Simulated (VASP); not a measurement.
Write the native input for VASP 6.6.1 that does the following.

- Task: dielectric tensor
- Functional: r2SCAN
- Potentials or basis: VASP PAW PBE potentials, release 64 (Be, S)
- Cutoff: 520 eV
- k mesh: 8 × 8 × 8
- Occupations: gaussian, width 0.01 eV
- Spin: no spin polarisation
- Dipole correction: no
- Further INCAR settings: ALGO = Normal; EDIFF = 1e-08

The structure of BeS lies in POSCAR:

```
BeS
1.0
    0.0000000000      2.3172971938      2.3172971938
    2.3172971938      0.0000000000      2.3172971938
    2.3172971938      2.3172971938      0.0000000000
Be S
1 1
Direct
    0.0000000000      0.0000000000      0.0000000000
    0.5000000000      0.5000000000      0.5000000000
```

One way to write it, as run:

INCAR

```
SYSTEM = BeS
  PREC = Accurate
  ENCUT = 520
  EDIFF = 1E-8
  ISMEAR = 0
  SIGMA = 0.01
  LREAL = .False.
  LASPH = .True.
  NELM = 100
  ALGO = Normal
  ISIF = 2
  LWAVE = .False.
  LCHARG = .False.
  METAGGA = R2SCAN
  LMIXTAU = .True.
  LCALCEPS = .True.
```

KPOINTS

```
regular mesh
0
Gamma
  8 8 8
  0 0 0
```

Potentials or basis: VASP PAW PBE potentials, release 64 (Be, S).

Run with:

```console
$ cat potpaw_PBE.64/Be/POTCAR potpaw_PBE.64/S/POTCAR > POTCAR
$ mpirun -np 1 vasp_std > vasp.out
```

It gave:

```
Band gap on the k mesh                  : 1.35 eV (least direct gap 4.60 eV)
Electronic dielectric tensor (diagonal) : 8.03
Born charges (mean of the diagonal)     : Be +2.90; S -2.90 e
```

Wall time 16 min on 1 thread of AMD EPYC 9R45 96-Core Processor (Zen 5), on a shared host, peak memory 0.24 GiB.

A second look at the settings:

The output of the VASP run above holds a warning:

```
One or more components of EFIELD_PEAD are too large for comfort. In
all probability, you are too near to the onset of Zener tunneling.
Possible SOLUTIONS:
) Choose a smaller electric field.
) Use a less dense grid of k-points.
```

The finite field is too strong for this gap and k mesh. Near the onset of Zener tunnelling the polarised state is no longer stable, and the response needn't be linear. A weaker field also needs a tight EDIFF, as the signal shrinks with it.

So the calculation was run again with this line in the INCAR, all else as before:

```
EFIELD_PEAD = 0.002 0.002 0.002
```

The warning no longer appears.

|  | first run | second run |
| --- | --- | --- |
| electronic dielectric constant, mean of the diagonal | 8.03 | 8.08 |
| largest Born charge in size, mean of the diagonal (e) | 2.90 | 2.95 |

With the change the largest Born charge rises by 0.05 e. The weaker field's signal is nearer the noise of the electronic convergence, so the difference is a guide to the uncertainty rather than a correction.

Both runs used VASP 6.6.1, the later one in a build with local bug fixes that don't change this comparison. The second took 255 s on one core of an Intel Xeon 6975P-C, on a shared host.
